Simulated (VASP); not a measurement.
A run of VASP 6.6.1 is set up as follows.

Contents of INCAR:

```
ALGO = Fast
EDIFF = 1E-6
ENCUT = 520
GGA = PS
ISIF = 2
ISMEAR = 1
KPAR = 2
LASPH = T
LCHARG = T
LREAL = F
LVACPOTAV = T
LVHAR = T
LWAVE = F
NELM = 80
PREC = Accurate
SIGMA = 0.1
```

File KPOINTS:

```
k-points
0
Gamma
  16 16 1
```

POSCAR

```
Al                                      
1.0
    2.8567114000      0.0000000000      0.0000000000
    1.4283557000      2.4739846400      0.0000000000
    0.0000000000      0.0000000000     33.6599607000
  Al            
     9
Direct
     0.3333333300000021    0.3333333300000021    0.2226502454119155
     0.6666666699999979    0.6666666699999979    0.2923564073840269
     0.0000000000000000    0.0000000000000000    0.3612809356941982
     0.3333333300000021    0.3333333300000021    0.4307048301480360
     0.6666666699999979    0.6666666699999979    0.5000000000000000
     0.0000000000000000    0.0000000000000000    0.5692951698519640
     0.3333333300000021    0.3333333300000021    0.6387190643058019
     0.6666666699999979    0.6666666699999979    0.7076435926159732
     0.0000000000000000    0.0000000000000000    0.7773497545880845
```

Potentials or basis: VASP PAW PBE potentials, release 64 (Al).

Launch:

```sh
$ cat potpaw_PBE.64/Al/POTCAR > POTCAR
$ mpirun -np 2 vasp_std > vasp.out
```

(1) Predict the largest force.

Results:

(1) 0.055 eV/Å.

Caveat: the PAW data sets were made with another functional, which shifts forces and pressure a little.

The VASP run behind this needed 89 s on 2 MPI ranks of Intel Xeon 6975P-C (Granite Rapids). The host was shared with other jobs.

A closer look at the VASP input:

The output of the VASP run above holds a warning:

```
Your highest band is occupied at some k-points! Unless you are
performing a calculation for an insulator or semiconductor, without
unoccupied bands, you have included TOO FEW BANDS!! Please increase
the parameter NBANDS in file INCAR to ensure that the highest band
is unoccupied at all k-points. It is always recommended to include
a few unoccupied bands to accelerate the convergence of
molecular-dynamics runs (even for insulators or semiconductors),
since the presence of unoccupied bands improves wavefunction
prediction and helps to suppress 'band-crossings'.
```

With 18 bands the highest one wasn't always empty. A run without an empty band can't tell whether further states should be occupied, and if they should, its results are off.

So the calculation was run again with this line in the INCAR, all else as before:

```
NBANDS = 26
```

The warning no longer appears.

|  | first run | second run |
| --- | --- | --- |
| largest force on an atom (eV/Å) | 0.055 | 0.055 |

Here the values hardly move, which could only be known by checking.

Both runs used VASP 6.6.1, the later one in a build with local bug fixes. The second took 252 s on one core of an Intel Xeon 6975P-C, on a shared host.
